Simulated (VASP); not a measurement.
# Vibrations of TePb: a test of the settings, part 2 of 2

How far do the zone-centre frequencies of TePb depend on the numerical settings? The starting structure is a measured crystal structure from the Crystallography Open Database.

VASP 6.6.1.

Results so far: reference T1u 43.9 cm⁻¹.

### 3. Modes with a 5×5×5 mesh

Level of this step: LDA; plane waves and PAW (Pb_d, Te) (VASP).

Against step 2 the input has a 5×5×5 mesh.

The input, INCAR:

```
SYSTEM = TePb
PREC = Accurate
ENCUT = 450
EDIFF = 1E-08
NELM = 100
ISMEAR = 0
SIGMA = 0.03
LREAL = .FALSE.
ALGO = Normal
GGA = CA
NBANDS = 16
LORBIT = 11
LWAVE = .FALSE.
LCHARG = .FALSE.
KPAR = 4
IBRION = 8
LEPSILON = .TRUE.
ISIF = 2
```

The input, POSCAR:

```
TePb
1.0
    0.0000000000      3.1926883479      3.1926883479
    3.1926883479      0.0000000000      3.1926883479
    3.1926883479      3.1926883479      0.0000000000
Pb Te
1 1
Direct
    0.0000000000      0.0000000000      0.0000000000
    0.5000000000      0.5000000000      0.5000000000
```

The input, KPOINTS:

```
Automatic mesh
0
Gamma
5 5 5
0 0 0
```

PAW data sets: Pb_d and Te (LDA family, release 64).

Launch:

```sh
$ mpirun -np 4 vasp_std
```

The log of the run:

```text
[... set-up lines as in an earlier step ...]
 entering main loop
       N       E                     dE             d eps       ncg     rms          rms(c)
DAV:   1     0.141127313874E+03    0.14113E+03   -0.84590E+03   320   0.106E+03
DAV:   2     0.182457303989E+00   -0.14094E+03   -0.13814E+03   336   0.295E+02
DAV:   3    -0.866178592524E+01   -0.88442E+01   -0.88239E+01   432   0.806E+01
DAV:   4    -0.888313584240E+01   -0.22135E+00   -0.22132E+00   376   0.149E+01
[...]
DAV:  13    -0.877749094756E+01    0.18639E-07   -0.28646E-08   392   0.142E-03    0.246E-03
DAV:  14    -0.877749093753E+01    0.10037E-07   -0.55332E-08   416   0.221E-03    0.487E-04
DAV:  15    -0.877749093800E+01   -0.47521E-09   -0.37571E-09   216   0.360E-04
   1 F= -.87774909E+01 E0= -.87774909E+01  d E =-.105417E-24
 Linear response reoptimize wavefunctions to high precision
DAV:   1    -0.877749093788E+01    0.11801E-09   -0.49924E-10   192   0.287E-04
DAV:   2    -0.877749093784E+01    0.48885E-10   -0.78885E-11   208   0.749E-05
 Linear response G [H, r] |phi>, progress :
  Direction:   1
[...]
RMM:  22    -0.337029378891E+00    0.67946E-08    0.47052E-08   479   0.432E-04    0.339E-07
 first order change of Fermi-energy  -0.22240E+00
 force on displaced ion       1 direction 1 :  -0.268   0.000   0.000
 Born effective charge ion    1 direction 1 :   5.727   0.000   0.000
 Linear response progress:
  Degree of freedom:   2/  2
       N       E                     dE             d eps       ncg     rms          rms(c)
RMM:   1    -0.507063695548E-01   -0.50706E-01    0.43434E-02  1184   0.931E-01
RMM:   2    -0.491480868725E-01    0.15583E-02   -0.53603E-04  1004   0.315E-01    0.550E-02
RMM:   3    -0.496399710877E-01   -0.49188E-03   -0.89747E-04  1094   0.141E-01    0.508E-02
RMM:   4    -0.497867817874E-01   -0.14681E-03   -0.40779E-05  1018   0.432E-02    0.260E-02
[...]
RMM:  18    -0.499143987024E-01   -0.55882E-09    0.23092E-06   439   0.694E-05    0.175E-07
RMM:  19    -0.499144000705E-01   -0.13681E-08    0.22921E-06   363   0.692E-05    0.149E-07
RMM:  20    -0.499143999672E-01    0.10330E-09    0.23085E-06   351   0.693E-05    0.850E-08
 first order change of Fermi-energy   0.21953E+00
 force on displaced ion       2 direction 1 :  -0.257   0.000   0.000
 Born effective charge ion    2 direction 1 :  -5.627   0.000   0.000
 Born effective charges drift removed
 Linear response finished
```

Elapsed: 30 s, on 4 MPI ranks of Intel Xeon 6975P-C (Granite Rapids), shared host; peak memory 0.84 GiB.

From OUTCAR (step 3):

```text
  Total       -0.0066602     -0.0066602     -0.0066602      0.0000000      0.0000000      0.0000000
  in kB       -0.1639451     -0.1639451     -0.1639451      0.0000000      0.0000000      0.0000000
  external PRESSURE =      -0.1639451 kB  Pullay stress =       0.0000000 kB

 POSITION                                       TOTAL-FORCE (eV/Angst)
 -----------------------------------------------------------------------------------
      0.00000      0.00000      0.00000        -0.000000      0.000000     -0.000000
      3.19269      3.19269      3.19269         0.000000      0.000000      0.000000
 -----------------------------------------------------------------------------------
    total drift:                                0.000000     -0.000000     -0.000000

 MACROSCOPIC STATIC DIELECTRIC TENSOR (including local field effects in DFT)
 ------------------------------------------------------
          32.765192    -0.000000     0.000000
          -0.000000    32.765192     0.000000
          -0.000000     0.000000    32.765192
 ------------------------------------------------------

 MACROSCOPIC STATIC DIELECTRIC TENSOR IONIC CONTRIBUTION
 ------------------------------------------------------
         341.324969     0.000000     0.000000
           0.000000   341.324969     0.000000
           0.000000     0.000000   341.324969
 ------------------------------------------------------

[... 1 part as in an earlier step ...]

[... 1 further part left out ...]
```

With a 5×5×5 mesh the mode is T1u 30.0 cm⁻¹, -13.9 cm⁻¹ from the reference.

### 4. Modes with a cutoff of 240 eV

Against step 2 the input has ENCUT = 240.

INCAR, as its differences from that of step 3:

```diff
@@ -2,3 +2,3 @@
 PREC = Accurate
-ENCUT = 450
+ENCUT = 240
 EDIFF = 1E-08
```

POSCAR is that of step 3.

The input, KPOINTS:

```
Automatic mesh
0
Gamma
8 8 8
0 0 0
```

Launch:

```sh
$ mpirun -np 4 vasp_std
```

The log of the run:

```text
[... set-up lines as in an earlier step ...]
 entering main loop
       N       E                     dE             d eps       ncg     rms          rms(c)
DAV:   1     0.107221541713E+03    0.10722E+03   -0.62123E+03   992   0.650E+02
DAV:   2    -0.368149488141E+01   -0.11090E+03   -0.10871E+03  1120   0.233E+02
DAV:   3    -0.880414200096E+01   -0.51226E+01   -0.51173E+01  1144   0.531E+01
DAV:   4    -0.888670189153E+01   -0.82560E-01   -0.82556E-01  1360   0.833E+00
[...]
DAV:  13    -0.877087055276E+01    0.20334E-07   -0.31659E-08  1176   0.197E-03    0.337E-03
DAV:  14    -0.877087053403E+01    0.18728E-07   -0.69234E-08  1208   0.208E-03    0.158E-04
DAV:  15    -0.877087053424E+01   -0.20623E-09   -0.63811E-09   736   0.423E-04
   1 F= -.87708705E+01 E0= -.87708705E+01  d E =-.236820E-18
 Linear response reoptimize wavefunctions to high precision
DAV:   1    -0.877087053415E+01    0.85038E-10   -0.42721E-10   728   0.210E-04
 Linear response G [H, r] |phi>, progress :
  Direction:   1
       N       E                     dE             d eps       ncg     rms
[...]
RMM:  13    -0.332546498495E+00   -0.78210E-08   -0.88201E-09  2988   0.385E-05    0.998E-07
 first order change of Fermi-energy  -0.35376E-01
 force on displaced ion       1 direction 1 :  -0.513   0.000   0.000
 Born effective charge ion    1 direction 1 :   5.897   0.000   0.000
 Linear response progress:
  Degree of freedom:   2/  2
       N       E                     dE             d eps       ncg     rms          rms(c)
RMM:   1    -0.501697128666E-01   -0.50170E-01    0.46688E-02  3907   0.881E-01
RMM:   2    -0.490201841072E-01    0.11495E-02   -0.15072E-03  3344   0.263E-01    0.569E-02
RMM:   3    -0.493352161551E-01   -0.31503E-03   -0.49015E-04  3403   0.100E-01    0.398E-02
RMM:   4    -0.495388207526E-01   -0.20360E-03   -0.51186E-05  3350   0.424E-02    0.145E-02
[...]
RMM:   9    -0.495847194907E-01    0.53024E-06   -0.64163E-10  3508   0.208E-04    0.898E-05
RMM:  10    -0.495846620836E-01    0.57407E-07    0.37860E-10  3411   0.688E-05    0.169E-05
RMM:  11    -0.495846608943E-01    0.11893E-08   -0.23013E-09  3351   0.285E-05    0.161E-06
 first order change of Fermi-energy   0.35462E-01
 force on displaced ion       2 direction 1 :  -0.556   0.000   0.000
 Born effective charge ion    2 direction 1 :  -5.951   0.000   0.000
 Born effective charges drift removed
 Linear response finished
```

It took 22 s on 4 MPI ranks; peak memory 0.68 GiB; 84 s of CPU time.

Parts of OUTCAR (step 4):

```text
  Total       -0.1665985     -0.1665985     -0.1665985      0.0000000     -0.0000000      0.0000000
  in kB       -4.1009281     -4.1009281     -4.1009281      0.0000000     -0.0000000      0.0000000
  external PRESSURE =      -4.1009281 kB  Pullay stress =       0.0000000 kB

 POSITION                                       TOTAL-FORCE (eV/Angst)
 -----------------------------------------------------------------------------------
      0.00000      0.00000      0.00000        -0.000000     -0.000000      0.000000
      3.19269      3.19269      3.19269         0.000000      0.000000     -0.000000
 -----------------------------------------------------------------------------------
    total drift:                                0.000000     -0.000000     -0.000000

 MACROSCOPIC STATIC DIELECTRIC TENSOR (including local field effects in DFT)
 ------------------------------------------------------
          35.315708    -0.000000    -0.000000
          -0.000000    35.315708    -0.000000
          -0.000000     0.000000    35.315708
 ------------------------------------------------------

 MACROSCOPIC STATIC DIELECTRIC TENSOR IONIC CONTRIBUTION
 ------------------------------------------------------
         182.259272     0.000000     0.000000
           0.000000   182.259272     0.000000
           0.000000     0.000000   182.259272
 ------------------------------------------------------

[... 1 part as in an earlier step ...]

[... 1 further part left out ...]
```

With a cutoff of 240 eV the mode is T1u 43.1 cm⁻¹, -0.8 cm⁻¹ from the reference.

### 5. Modes with a 12×12×12 mesh

Against step 2 the input has a 12×12×12 mesh.

INCAR, as its differences from that of step 4:

```diff
@@ -2,3 +2,3 @@
 PREC = Accurate
-ENCUT = 240
+ENCUT = 450
 EDIFF = 1E-08
```

POSCAR is that of step 4.

The input, KPOINTS:

```
Automatic mesh
0
Gamma
12 12 12
0 0 0
```

Launch:

```sh
$ mpirun -np 4 vasp_std
```

The log of the run:

```text
[... set-up lines as in an earlier step ...]
 entering main loop
       N       E                     dE             d eps       ncg     rms          rms(c)
DAV:   1     0.144053275964E+03    0.14405E+03   -0.84860E+03  2304   0.109E+03
DAV:   2     0.520350663602E+00   -0.14353E+03   -0.13996E+03  2488   0.294E+02
DAV:   3    -0.865748784634E+01   -0.91778E+01   -0.91540E+01  3040   0.807E+01
DAV:   4    -0.888441854966E+01   -0.22693E+00   -0.22689E+00  2968   0.151E+01
[...]
DAV:  13    -0.877540660022E+01    0.23178E-07   -0.30110E-08  2776   0.148E-03    0.308E-03
DAV:  14    -0.877540658626E+01    0.13959E-07   -0.68429E-08  3000   0.240E-03    0.266E-04
DAV:  15    -0.877540658687E+01   -0.60913E-09   -0.50619E-09  1912   0.418E-04
   1 F= -.87754066E+01 E0= -.87754066E+01  d E =-.265930E-15
 Linear response reoptimize wavefunctions to high precision
DAV:   1    -0.877540658682E+01    0.53433E-10   -0.38566E-10  1760   0.234E-04
 Linear response G [H, r] |phi>, progress :
  Direction:   1
       N       E                     dE             d eps       ncg     rms
[...]
RMM:  11    -0.336906498720E+00    0.38611E-08   -0.94557E-10  9401   0.132E-04    0.402E-06
 first order change of Fermi-energy  -0.51545E-02
 force on displaced ion       1 direction 1 :  -0.673   0.000   0.000
 Born effective charge ion    1 direction 1 :   6.016   0.000   0.000
 Linear response progress:
  Degree of freedom:   2/  2
       N       E                     dE             d eps       ncg     rms          rms(c)
RMM:   1    -0.509874714644E-01   -0.50987E-01    0.40790E-02 10956   0.923E-01
RMM:   2    -0.491160688532E-01    0.18714E-02   -0.10015E-03  9282   0.315E-01    0.554E-02
RMM:   3    -0.495619324282E-01   -0.44586E-03   -0.85439E-04  9973   0.141E-01    0.502E-02
RMM:   4    -0.497107677570E-01   -0.14884E-03   -0.45859E-05  9437   0.454E-02    0.252E-02
[...]
RMM:  10    -0.498262371599E-01    0.37842E-06    0.66057E-10  9770   0.148E-04    0.497E-05
RMM:  11    -0.498263163088E-01   -0.79149E-07    0.39571E-09  9627   0.634E-05    0.264E-05
RMM:  12    -0.498263255742E-01   -0.92654E-08    0.11877E-09 10400   0.278E-05    0.400E-06
 first order change of Fermi-energy   0.53411E-02
 force on displaced ion       2 direction 1 :  -0.662   0.000   0.000
 Born effective charge ion    2 direction 1 :  -6.012   0.000   0.000
 Born effective charges drift removed
 Linear response finished
```

Wall time 1.8 min (4 MPI ranks); peak memory 2 GiB; 7.3 min of CPU time.

OUTCAR, selected parts (step 5):

```text
  Total       -0.0040436     -0.0040436     -0.0040436      0.0000000      0.0000000      0.0000000
  in kB       -0.0995351     -0.0995351     -0.0995351      0.0000000      0.0000000      0.0000000
  external PRESSURE =      -0.0995351 kB  Pullay stress =       0.0000000 kB

 MACROSCOPIC STATIC DIELECTRIC TENSOR (including local field effects in DFT)
 ------------------------------------------------------
          33.258043     0.000000    -0.000000
           0.000000    33.258043    -0.000000
           0.000000     0.000000    33.258043
 ------------------------------------------------------

 MACROSCOPIC STATIC DIELECTRIC TENSOR IONIC CONTRIBUTION
 ------------------------------------------------------
         150.586098     0.000000     0.000000
           0.000000   150.586098     0.000000
           0.000000     0.000000   150.586098
 ------------------------------------------------------

[... 2 parts as in an earlier step ...]

[... 1 further part left out ...]
```

With a 12×12×12 mesh the mode is T1u 47.9 cm⁻¹, +4.0 cm⁻¹ from the reference.

### 6. Modes with finite displacements

Against step 2 the input has IBRION = 6, NFREE = 2, POTIM = 0.015 and no LEPSILON (also changed: NSW).

INCAR, as its differences from that of step 5:

```diff
@@ -15,4 +15,6 @@
 KPAR = 4
-IBRION = 8
-LEPSILON = .TRUE.
+IBRION = 6
+NFREE = 2
+POTIM = 0.015
+NSW = 1
 ISIF = 2
```

POSCAR is that of step 5.

The input, KPOINTS:

```
Automatic mesh
0
Gamma
8 8 8
0 0 0
```

Launch:

```sh
$ mpirun -np 4 vasp_std
```

The log of the run:

```text
[... set-up lines as in an earlier step ...]
 entering main loop
       N       E                     dE             d eps       ncg     rms          rms(c)
[... 14 cycles as in an earlier step ...]
   1 F= -.87750874E+01 E0= -.87750874E+01  d E =-.907126E-16
[...]
2 F= -.87750246E+01 E0= -.87750246E+01  d E =-.815421E-16
[...]
3 F= -.87750246E+01 E0= -.87750246E+01  d E =-.613332E-16
[...]
4 F= -.87750245E+01 E0= -.87750245E+01  d E =-.632767E-16
[...]
5 F= -.87750245E+01 E0= -.87750245E+01  d E =-.825968E-16
 Finite differences progress:
  Degree of freedom:   2/  2
  Displacement:        2/  2
  Total:               4/  4
```

Wall time 15 s (4 MPI ranks); peak memory 0.87 GiB; 56 s of CPU time.

Parts of OUTCAR (step 6):

```text
  Total        0.0056406      0.0016629      0.0016629      0.0000000      0.0000000      0.0000000
  in kB        0.1388476      0.0409336      0.0409336      0.0000000      0.0000000      0.0000000
  external PRESSURE =       0.0735716 kB  Pullay stress =       0.0000000 kB

 POSITION                                       TOTAL-FORCE (eV/Angst)
 -----------------------------------------------------------------------------------
      0.00000      0.00000      0.00000        -0.008376      0.000000      0.000000
      3.17769      3.19269      3.19269         0.008376      0.000000      0.000000
 -----------------------------------------------------------------------------------
    total drift:                                0.000012     -0.000000     -0.000000

  FREE ENERGIE OF THE ION-ELECTRON SYSTEM (eV)
  ---------------------------------------------------
  free  energy   TOTEN  =        -8.7750244936 eV

  energy  without entropy=       -8.7750244936  energy(sigma->0) =       -8.77502449

[... 2 parts as in an earlier step ...]

[... 1 further part left out ...]
[key lines of the parts left out:]
E-fermi :   6.0558
```

The last energy, forces and stress in OUTCAR belong to the last displaced cell, not to that of POSCAR.

With finite displacements the mode is T1u 43.8 cm⁻¹, -0.1 cm⁻¹ from the reference.

### 7. The runs compared

| run | T1u | method | core minutes |
| --- | --- | --- | --- |
| reference | 43.9 | perturbation theory | 3.6 |
| a 5×5×5 mesh | 30.0 | perturbation theory | 2.0 |
| a cutoff of 240 eV | 43.1 | perturbation theory | 1.47 |
| a 12×12×12 mesh | 47.9 | perturbation theory | 7.33 |
| finite displacements | 43.8 | finite displacements | 0.973 |

Modes are in cm⁻¹, degenerate ones as one, matched between runs by symmetry and order. A number in brackets counts the listed modes of one symmetry from the lowest. The symmetry labels come from an automatic analysis and can be wrong where levels nearly coincide. Core minutes are wall time times ranks of the run shown, on a shared host.

### 8. Results

```yaml
t1u_reference: 43.9 cm⁻¹
t1u_a_5x5x5_mesh: 30.0 cm⁻¹
t1u_a_cutoff_of_240_ev: 43.1 cm⁻¹
t1u_a_12x12x12_mesh: 47.9 cm⁻¹
t1u_finite_displacements: 43.8 cm⁻¹
```

In words: The largest change comes with a 5×5×5 mesh: -13.9 cm⁻¹ in T1u. On finer settings the modes change by up to +4.0 cm⁻¹ in T1u with a 12×12×12 mesh. So the reference isn't converged for T1u. Other changes move the modes by more: -13.9 cm⁻¹ in T1u with a 5×5×5 mesh. The dielectric constants and Born charges in the logs aren't compared here; at a small gap they can be far off, and in a run without a gap they mean nothing. The frequencies are harmonic, and the splitting of polar modes by their long-range field is left out. Further runs on this material are not shown.

### Correction: too coarse a k mesh for the dielectric tensor

The dielectric tensor of the phonon run in step 4 comes from a 8×8×8 mesh. It converges far more slowly with the k mesh than the energy does, because the transitions with the least energy weigh most and often lie in a small part of the zone. VASP doesn't warn of that, so only denser meshes can show it.

The rerun has a denser mesh (without the modes, to save time). Changes to INCAR:

```diff
-IBRION = 8
```

KPOINTS:

```
Automatic mesh
0
Gamma
16 16 16
0 0 0
```

The runs side by side:

| run | k mesh | ε∞ xx | wall time |
| --- | --- | --- | --- |
| first run | 8×8×8 | 35.316 | 22 s |
| the same again | 8×8×8 | 35.316 | 66 s |
| test | 12×12×12 | 33.307 | 93 s |
| rerun | 16×16×16 | 33.180 | 2.7 min |

The last step of the series changes these results by at most 0.127 in ε∞, which is about how well the rerun is converged in this setting. The first run was on 4 MPI ranks of Intel Xeon 6975P-C (Granite Rapids), shared host. The new runs used another build of VASP 6.6.1, on 4 MPI ranks of AMD EPYC (Zen 3) in a virtual machine, shared host.

The same test was made on these other runs of the study:

| run | quantity | first | rerun | wall time, on various hosts |
| --- | --- | --- | --- | --- |
| LDA phonon run, 5×5×5 mesh (step 3), rerun on 20×20×20 | ε∞ xx | 32.765 | 33.124 | 30 s (4 ranks) → 11 min (8 ranks) |

ε∞ xx goes from 35.316 to 33.180 (-6.0 %). The new values replace the first ones. Whatever else rests on the first run is still printed as it gave it, and may be off too.

[Lines on the potential files, build, host, timing and source positions are cut from VASP's logs without a mark.]

[Logs are printed without paths, hosts, clocks, repeated set-up lines and the standing remarks that a program may print on its own settings, such as how far it seeks lower states.]

[Hosts, paths, dates, database ids (printed as entryN), source tags and the programs' standing remarks are cut or masked in the printed files.]
